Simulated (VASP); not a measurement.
# TiPbO3 (P4mm) in VASP: G0W0 quasiparticle levels with PBE

Aim: the G0W0 quasiparticle levels of TiPbO3 with PBE.

Program: VASP 6.6.1. These are calculated values, not measurements. Logs are shortened: lines on timing, memory, paths and dates and some standing lists are left out, and cuts for length are marked.

## 1. The cell of the first run

Symmetry: P4mm, No. 99, tetragonal system. Conventional cell: a = 3.843 Å, b = 3.843 Å, c = 4.483 Å, α = 90.00°, β = 90.00°, γ = 90.00°. Ti (site symmetry 4mm) has 5 O at 1.74 to 1.98 Å within 2.3 Å. Within 3.5 Å of Pb (site symmetry 4mm) lie 12 O at 2.48 to 3.49 Å and 4 Ti at 3.39 Å. Within 2.3 Å of O (site symmetry 4mm) lie 1 Ti at 1.74 Å. Within 2.6 Å of O (site symmetry 2mm) lie 2 Ti at 1.98 Å and 2 Pb at 2.48 Å.

## 2. G0W0 quasiparticle levels, PBE

POSCAR reads:

```
TiPbO3
1.0
    3.8425770458      0.0000000000      0.0000000000
    0.0000000000      3.8425770458      0.0000000000
    0.0000000000      0.0000000000      4.4828907618
Ti Pb O
1 1 3
Direct
    0.5000000000      0.5000000000      0.5225141993
    0.0000000000      0.0000000000     -0.0259548935
    0.5000000000      0.5000000000      0.1340981968
    0.5000000000      0.0000000000      0.6252712486
    0.0000000000      0.5000000000      0.6252712486
```

INCAR.step1 reads:

```
PREC     = Accurate       # precision mode
ENCUT    = 500            # plane-wave cutoff, eV
EDIFF    = 1E-8           # SCF threshold, eV
ISMEAR   = 0              # smearing method
SIGMA    = 0.01           # smearing width, eV
LREAL    = F              # projectors in reciprocal space
LASPH    = T              # aspherical terms in the spheres
NELM     = 80             # most SCF steps
ALGO     = Normal         # electronic algorithm
LWAVE    = T              # write WAVECAR
LCHARG   = F              # write CHGCAR
GGA      = PE             # functional
```

INCAR.step2 reads:

```
PREC     = Accurate       # precision mode
ENCUT    = 500            # plane-wave cutoff, eV
EDIFF    = 1E-8           # SCF threshold, eV
ISMEAR   = 0              # smearing method
SIGMA    = 0.01           # smearing width, eV
LREAL    = F              # projectors in reciprocal space
LASPH    = T              # aspherical terms in the spheres
NELM     = 1              # most SCF steps
ALGO     = Exact          # electronic algorithm
LWAVE    = T              # write WAVECAR
LCHARG   = F              # write CHGCAR
GGA      = PE             # functional
NBANDS   = 196            # bands
LOPTICS  = T              # frequency-dependent dielectric function
ISTART   = 1
```

INCAR.step3 reads:

```
PREC     = Accurate       # precision mode
ENCUT    = 500            # plane-wave cutoff, eV
EDIFF    = 1E-8           # SCF threshold, eV
ISMEAR   = 0              # smearing method
SIGMA    = 0.01           # smearing width, eV
LREAL    = F              # projectors in reciprocal space
LASPH    = T              # aspherical terms in the spheres
ALGO     = EVGW0          # electronic algorithm
LWAVE    = F              # write WAVECAR
LCHARG   = F              # write CHGCAR
GGA      = PE             # functional
NELMGW   = 1            
NBANDS   = 196            # bands
ENCUTGW  = 60             # cutoff of the response function
NOMEGA   = 48             # frequency points
PRECFOCK = Fast         
ISTART   = 1            
NBANDSGW = 31
```

KPOINTS reads:

```
Automatic mesh
0
Gamma
  4 4 4
```

Potentials or basis: VASP PAW PBE potentials, release 64 (Ti_sv_GW, Pb_d_GW, O_GW).

Command:

```console
cat potpaw_PBE.64/Ti_sv_GW/POTCAR potpaw_PBE.64/Pb_d_GW/POTCAR potpaw_PBE.64/O_GW/POTCAR > POTCAR
cp INCAR.step1 INCAR
mpirun -np 1 vasp_std > vasp.out
cp INCAR.step2 INCAR
mpirun -np 1 vasp_std > vasp.out
cp INCAR.step3 INCAR
mpirun -np 1 vasp_std > vasp.out
```

OUTCAR:

```text
PREC = Accurate
   ENCUT = 500
   EDIFF = 1E-8
   ISMEAR = 0
   LREAL = F
   LASPH = T
   GGA = PE
   NELMGW = 1
   ENCUTGW = 60
   PRECFOCK = Fast
   ISTART = 1

 ion  position               nearest neighbor table
   1  0.500  0.500  0.523-   3 1.74   4 1.98   5 1.98   4 1.98   5 1.98
   2  0.000  0.000  0.974-   4 2.48   5 2.48   5 2.48   4 2.48
   3  0.500  0.500  0.134-   1 1.74
   4  0.500  0.000  0.625-   1 1.98   1 1.98   2 2.48   2 2.48
   5  0.000  0.500  0.625-   1 1.98   1 1.98   2 2.48   2 2.48

  LATTYP: Found a simple tetragonal cell.
 ALAT       =     3.8425770458
 C/A-ratio  =     1.1666365328

  Lattice vectors:

 A1 = (   3.8425770458,   0.0000000000,   0.0000000000)
 A2 = (   0.0000000000,   3.8425770458,   0.0000000000)
 A3 = (   0.0000000000,   0.0000000000,   4.4828907618)

Analysis of symmetry for initial positions (statically):
=====================================================================
 Subroutine PRICEL returns:
 Original cell was already a primitive cell.

 Routine SETGRP: Setting up the symmetry group for a
 simple tetragonal supercell.

 Subroutine GETGRP returns: Found  8 space group operations
 (whereof  8 operations were pure point group operations)
 out of a pool of 16 trial point group operations.

The static configuration has the point symmetry C_4v.

Analysis of symmetry for dynamics (positions and initial velocities):
=====================================================================
 Subroutine PRICEL returns:
 Original cell was already a primitive cell.

 Routine SETGRP: Setting up the symmetry group for a
 simple tetragonal supercell.

 Subroutine GETGRP returns: Found  8 space group operations
 (whereof  8 operations were pure point group operations)
 out of a pool of 16 trial point group operations.

The dynamic configuration has the point symmetry C_4v.

 Subroutine INISYM returns: Found  8 space group operations
 (whereof  8 operations are pure point group operations),
 and found     1 'primitive' translations

----------------------------------------------------------------------------------------

                                     Primitive cell

  volume of cell :      66.1917

  direct lattice vectors                    reciprocal lattice vectors
     3.842577046  0.000000000  0.000000000     0.260242017  0.000000000  0.000000000
     0.000000000  3.842577046  0.000000000     0.000000000  0.260242017  0.000000000
     0.000000000  0.000000000  4.482890762     0.000000000  0.000000000  0.223070347

  length of vectors
     3.842577046  3.842577046  4.482890762     0.260242017  0.260242017  0.223070347

  position of ions in fractional coordinates (direct lattice)
     0.500000000  0.500000000  0.522514199
     0.000000000  0.000000000  0.974045107
     0.500000000  0.500000000  0.134098197
     0.500000000  0.000000000  0.625271249
     0.000000000  0.500000000  0.625271249

  ion indices of the primitive-cell ions
   primitive index   ion index
                 1           1
                 2           2
                 3           3
                 4           4
                 5           5

----------------------------------------------------------------------------------------

 KPOINTS: Automatic mesh

Automatic generation of k-mesh.
 Grid dimensions read from file:
 generate k-points for:    4    4    4

 Generating k-lattice:

  Cartesian coordinates                     Fractional coordinates (reciprocal lattice)
     0.065060504  0.000000000  0.000000000     0.250000000  0.000000000  0.000000000
     0.000000000  0.065060504  0.000000000     0.000000000  0.250000000  0.000000000
     0.000000000  0.000000000  0.055767587     0.000000000  0.000000000  0.250000000

  Length of vectors
     0.065060504  0.065060504  0.055767587

  Shift w.r.t. Gamma in fractional coordinates (k-lattice)
     0.000000000  0.000000000  0.000000000

 Subroutine IBZKPT returns following result:
 ===========================================

 Found     18 irreducible k-points:

 Following reciprocal coordinates:
            Coordinates               Weight
  0.000000  0.000000  0.000000      1.000000
  0.250000  0.000000  0.000000      4.000000
  0.500000  0.000000  0.000000      2.000000
  0.250000  0.250000  0.000000      4.000000
  0.500000  0.250000  0.000000      4.000000
  0.500000  0.500000  0.000000      1.000000
[... 10 lines left out ...]
  0.500000  0.250000  0.500000      4.000000
  0.500000  0.500000  0.500000      1.000000
   k-points           NKPTS =     18   k-points in BZ     NKDIM =     64   number of bands    NBANDS=    196
   number of dos      NEDOS =    301   number of ions     NIONS =      5
   total plane-waves  NPLWV =  28224
   dimension x,y,z NGX =    28 NGY =   28 NGZ =   36
   dimension x,y,z NGXF=    56 NGYF=   56 NGZF=   72
   ions per type =               1   1   3
   NGX,Y,Z   is equivalent  to a cutoff of  12.11, 12.11, 13.35 a.u.
   NGXF,Y,Z  is equivalent  to a cutoff of  24.23, 24.23, 26.70 a.u.
 SYSTEM =  unknown system
   PREC   = accura    normal or accurate (medium, high low for compatibility)
   ISTART =      1    job   : 0-new  1-cont  2-samecut
   ICHARG =      0    charge: 1-file 2-atom 10-const
   ISPIN  =      1    spin polarized calculation?
   LNONCOLLINEAR =      F non collinear calculations
   LSORBIT =      F    spin-orbit coupling
   LASPH  =      T    aspherical Exc in radial PAW
   ENCUT  =  500.0 eV  36.75 Ry    6.06 a.u.   7.01  7.01  8.17*2*pi/ulx,y,z
   NELM   =     60;   NELMIN=  2; NELMDL=  0     # of ELM steps
   EDIFF  = 0.1E-07   stopping-criterion for ELM
   LREAL  =      F    real-space projection
   EDIFFG = 0.1E-06   stopping-criterion for IOM
   NSW    =      0    number of steps for IOM
   IBRION =     -1    ionic relax: 0-MD 1-quasi-New 2-CG
   NFREE  =      0    steps in history (QN), initial steepest desc. (CG)
   ISIF   =      0    stress and relaxation
   ISYM   =      3    0-nonsym 1-usesym 2-fastsym
   POTIM  = 0.5000    time-step for ionic-motion
   TEBEG  =    0.0;   TEEND  =   0.0 temperature during run
   PSTRESS=    0.0 pullay stress
   NELECT =      46.0000    total number of electrons
   NUPDOWN=      -1.0000    fix difference up-down
   EMIN   =  10.00;   EMAX   =-10.00  energy-range for DOS
   EFERMI =   0.00;   METHOD = LEGACY
   ISMEAR =     0;   SIGMA  =   0.01  broadening in eV -4-tet -1-fermi 0-gaus
   EFERMI_NEDOS =   21; number of points for ismear=-14 and -15
   IALGO  =     38    algorithm
   IMIX   =      4    mixing-type and parameters
     AMIX     =   0.40;   BMIX     =  1.00
     AMIX_MAG =   1.60;   BMIX_MAG =  1.00
  volume/ion in A,a.u.               =      13.24        89.34
  Fermi-wavevector in a.u.,A,eV,Ry     =   1.450083  2.740260 28.609542  2.102742
  Thomas-Fermi vector in A             =   2.567736
   LORBIT       =      0    0 simple, 1 ext, 2 COOP (PROOUT), +10 PAW based schemes
   GGA     = PE    functional components
   LHFCALC =     T    Hartree Fock is set to
   PRECFOCK=fast      Normal, Fast or Accurate (Low or Medium for compatibility)
   ENCUT4O =  -1.0   cutoff for four orbital integrals eV
   NKREDX  =     1    reduce k-point grid by
   NKREDY  =     1    reduce k-point grid by
   NKREDZ  =     1    reduce k-point grid by
   AEXX    =    1.0000 exact exchange contribution
   HFSCREEN=    0.0000 screening length (either q_TF or 0.3 A-1)
   HFSCREENC=   0.0000 screening length for correlation (either q_TF or 0.3 A-1)
   ENCUTFOCK=  -1.0 apply spherical cutoff to Coloumb kernel
   IVDW    =     0    specifies the selected vdW correction
   LEPSILON=     F    determine dielectric tensor
   LRPA    =     F    only Hartree local field effects (RPA)
   LRPAFORCE           =     F    calculate RPA forces
   ENCUTGW             =  60.0    cutoff for response function in eV
   ENCUTGWSOFT         =  48.0    soft cutoff for Coulomb kernel in GW response function in eV
   ENCUTLF             =  -1.0    cutoff for local field effects
   NELMGW              =     1    number of iterations in solving QP/BSE equation
   NELMHF              =     1    number of iterations in the inner HF iteration
   NKREDLFX            =     1    NKREDLFY  =   1   NKREDLFZ  =   1
 non-spin polarized calculation
 Gauss-broadening in eV      SIGMA  =   0.01
  energy-cutoff  :      500.00
  volume of cell :       66.19
 maximum number of plane-waves:      1694
  NGX = 16; NGY = 16; NGZ = 18
   NGX = 15   NGY = 15   NGZ = 17
 maximum number of plane-waves:        81
 NGX is ok and might be reduce to    10

 QP shifts <psi_nk| G(iteration)W_0 |psi_nk>: iteration 1
 for sc-GW calculations column KS-energies equals QP-energies in previous step
 and V_xc(KS)=  KS-energies - (<T + V_ion + V_H > + <T+V_H+V_ion>^1  + <V_x>^1)

 k-point   1 :       0.0000    0.0000    0.0000
  band No.  KS-energies  QP-energies   sigma(KS)   V_xc(KS)     V^pw_x(r,r')   Z            occupation Imag(sigma)

      1    -134.0921    -162.7695     -29.9443       5.4423     -36.1759       0.8104       2.0000       0.9585
      2     -52.6660     -56.8450     -30.9190     -24.9793     -41.7135       0.7036       2.0000       2.5848
      3     -29.1021     -31.1409     -26.8078     -24.0757     -34.7827       0.7462       2.0000       2.0108
      4     -28.9053     -30.8678     -26.7661     -24.1221     -34.6003       0.7423       2.0000       1.8086
      5     -28.9053     -30.8678     -26.7661     -24.1221     -34.6003       0.7423       2.0000       1.8086
      6     -14.0959     -16.6842     -22.0164     -18.6376     -30.2090       0.7661       2.0000       2.2565
[... 23 lines left out ...]
     30      11.6611      12.5684     -12.0456     -13.1240      -8.1692       0.8413       0.0000      -0.7589
     31      11.6611      12.5684     -12.0456     -13.1240      -8.1692       0.8413       0.0000      -0.7589

 k-point   2 :       0.2500    0.0000    0.0000
  band No.  KS-energies  QP-energies   sigma(KS)   V_xc(KS)     V^pw_x(r,r')   Z            occupation Imag(sigma)

      1    -134.0920    -162.9078     -29.9443       5.4431     -36.1758       0.8143       2.0000       0.9585
      2     -52.6650     -56.8488     -30.9203     -24.9803     -41.7141       0.7043       2.0000       2.5824
      3     -29.0999     -31.1429     -26.8117     -24.0786     -34.7842       0.7475       2.0000       2.0097
      4     -28.9425     -30.8909     -26.7079     -24.0719     -34.5874       0.7391       2.0000       1.8296
      5     -28.9038     -30.8651     -26.7650     -24.1243     -34.5976       0.7427       2.0000       1.8061
      6     -13.8437     -16.4884     -22.2503     -18.7958     -30.3692       0.7656       2.0000       2.1904
[... 23 lines left out ...]
     30      10.3242      11.1778     -12.0506     -13.0711      -8.2390       0.8364       0.0000      -0.6835
     31      11.2229      11.9550     -11.3920     -12.2594      -7.6091       0.8441       0.0000      -0.6945
[... 523 lines left out ...]
     30      10.4702      12.7559     -17.7421     -20.6444     -12.7794       0.7875       0.0000      -1.0590
     31      10.5750      11.5528     -12.8920     -14.0684      -9.3038       0.8312       0.0000      -0.6887

 k-point  18 :       0.5000    0.5000    0.5000
  band No.  KS-energies  QP-energies   sigma(KS)   V_xc(KS)     V^pw_x(r,r')   Z            occupation Imag(sigma)

      1    -134.0921    -162.8482     -29.9441       5.4426     -36.1756       0.8126       2.0000       0.9585
      2     -52.6622     -56.8818     -30.9242     -24.9838     -41.7163       0.7103       2.0000       2.5748
      3     -29.1048     -31.1349     -26.7940     -24.0689     -34.7749       0.7450       2.0000       2.0146
      4     -28.9755     -30.9103     -26.6485     -24.0298     -34.5694       0.7388       2.0000       1.8448
      5     -28.9755     -30.9103     -26.6485     -24.0298     -34.5694       0.7388       2.0000       1.8448
      6     -13.1005     -16.6156     -22.7178     -18.1620     -30.1694       0.7716       2.0000       1.8429
[... 23 lines left out ...]
     30      10.7967      11.7904     -13.0323     -14.2254      -9.4430       0.8328       0.0000      -0.6929
     31      10.8085      13.4769     -19.2954     -22.7356     -13.8501       0.7757       0.0000      -1.2037
```

It took 59 min on 1 thread of Intel Xeon 8259CL, shared host; peak memory 1.3 GiB.

What came out:

```yaml
Quasiparticle_gap: 4.22 eV
Least_direct_quasiparticle_gap: 4.22 eV
Band_gap_of_the_starting_levels_on_the_mesh: 1.83 eV
Least_direct_gap_of_the_starting_levels_on_the_mesh: 2.83 eV
```

Caveat: the k points lie up to 0.41 Å⁻¹ apart; screening cutoff and mesh are small and nothing is extrapolated, so the quasiparticle values aren't converged; spin-orbit coupling is left out, which moves the levels of the heavy elements.

A second look at the settings:

The output of the VASP run above holds a warning:

```
Automatic setting of frequency mesh for GW failed. Frequency mesh
properly not suitable for determining QP energies. Consider
increasing number of kpoints.
```

The frequency grid, with NOMEGA = 48 and OMEGAMAX left to VASP, is too coarse for a Kohn–Sham gap of 1.83 eV. The warning speaks of k-points, but it appears when OMEGAMAX/NOMEGA is more than about half the Kohn–Sham gap, and a denser frequency grid ends it on the same k mesh.

The run was repeated with these lines in the INCAR, and nothing else changed:

```
NOMEGA = 96
OMEGAMAX = 30
```

The warning no longer appears. A third run, with NOMEGA = 192, tests whether that is enough.

|  | first run | second run | third run |
| --- | --- | --- | --- |
| quasiparticle gap (eV) | 4.22 | 3.61 | 3.60 |

The coarse grid made the gap 0.61 eV wider than the second run's. Refining further moves it by only 0.01 eV, so about 3.60 eV is the value to keep from these settings. The k mesh, the bands and the response cutoff are unchanged, so this says nothing about their convergence.

All runs used VASP 6.6.1, the later ones in a build with local bug fixes that don't change this comparison. The second took 44 min on one core of an Intel Xeon Platinum 8259CL, on a shared host.
